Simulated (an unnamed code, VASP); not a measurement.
# Fe3Co2: VASP beside the unnamed code

```
Fe Co
1.0
     2.50862    0.00000    0.00000
    -1.25431    2.17253    0.00000
     0.00000    0.00000   21.26245
Fe Co
6 4
Direct
  0.33333 0.66667 0.75000
  0.33333 0.66667 0.14724
  0.33333 0.66667 0.35276
  0.66667 0.33333 0.85276
  0.66667 0.33333 0.25000
  0.66667 0.33333 0.64724
  0.33333 0.66667 0.95305
  0.33333 0.66667 0.54695
  0.66667 0.33333 0.04695
  0.66667 0.33333 0.45305
```

Alike in both runs: functional PBE; k mesh 6 × 6 × 1; occupations gaussian, width 0.1 eV; collinear spin.

The unnamed code relaxed the structure, and its values are those at the end. VASP's run is a single point on that final structure, the one shown.

```csv
,VASP,unnamed code
version,VASP 6.6.1,unnamed code
potentials or method,"VASP PAW PBE potentials, release 64 (Fe, Co)","scalar-relativistic, plane waves, PAW"
plane-wave cutoff (eV),520,420
valence electrons in the cell,84,164
```

```tsv
	VASP	unnamed code	unnamed code less VASP
gap on the k mesh at the Fermi level (eV)	none	none	-
pressure (GPa)	-0.5	0.0	+0.58
net moment per atom (μB)	2.20	2.22	+0.016
size of the moment on the site where the two differ most (μB)	1.67	1.74	+0.069
```

Site moments also hang on the region over which each program counts them. A gap of «none» marks a metal or a gap that the smearing closes. VASP's potentials hold 84 valence electrons a cell and the unnamed code's 164, so a difference there can come from the potentials and not from the codes.

The k mesh is coarse, so the values compare programs but aren't converged. Noted on VASP's run: too few bands were computed for a metal, which may touch its energy and stress.

How long it took:

- unnamed code: 83 s of wall time on 1 thread of an Intel Xeon 6975P-C (Granite Rapids), started by `dft run input.yaml --threads 1 --pin off --max-ram 2560MiB --backend cpu --events-out ev --progress --plain --runs-dir out`.

Each run was timed once on a shared host, so it is rough. The unnamed code's time covers its whole relaxation, of 8 steps. The unnamed code was a development build.

A closer look at the VASP input:

The output of the VASP run above holds a warning:

```
Your highest band is occupied at some k-points! Unless you are
performing a calculation for an insulator or semiconductor, without
unoccupied bands, you have included TOO FEW BANDS!! Please increase
the parameter NBANDS in file INCAR to ensure that the highest band
is unoccupied at all k-points. It is always recommended to include
a few unoccupied bands to accelerate the convergence of
molecular-dynamics runs (even for insulators or semiconductors),
since the presence of unoccupied bands improves wavefunction
prediction and helps to suppress 'band-crossings'.
```

With 57 bands the highest one wasn't always empty. A run without an empty band can't tell whether further states should be occupied, and if they should, its results are off.

So the calculation was run again with this line in the INCAR, all else as before:

```
NBANDS = 80
```

The warning no longer appears.

|  | first run | second run |
| --- | --- | --- |
| energy per atom, σ → 0 (eV) | -7.6608 | -7.6665 |
| pressure (GPa) | -0.54 | -0.24 |
| size of the cell's net moment (μB) | 22.05 | 22.22 |

With the change the net moment rises by 0.17 μB and the energy per atom falls by 0.0057 eV. As far as this setting goes, the second run's values are the better ones. The other settings and the input cell are as before, and weren't tested.

Both runs used VASP 6.6.1, the later one in a build with local bug fixes that don't change this comparison.
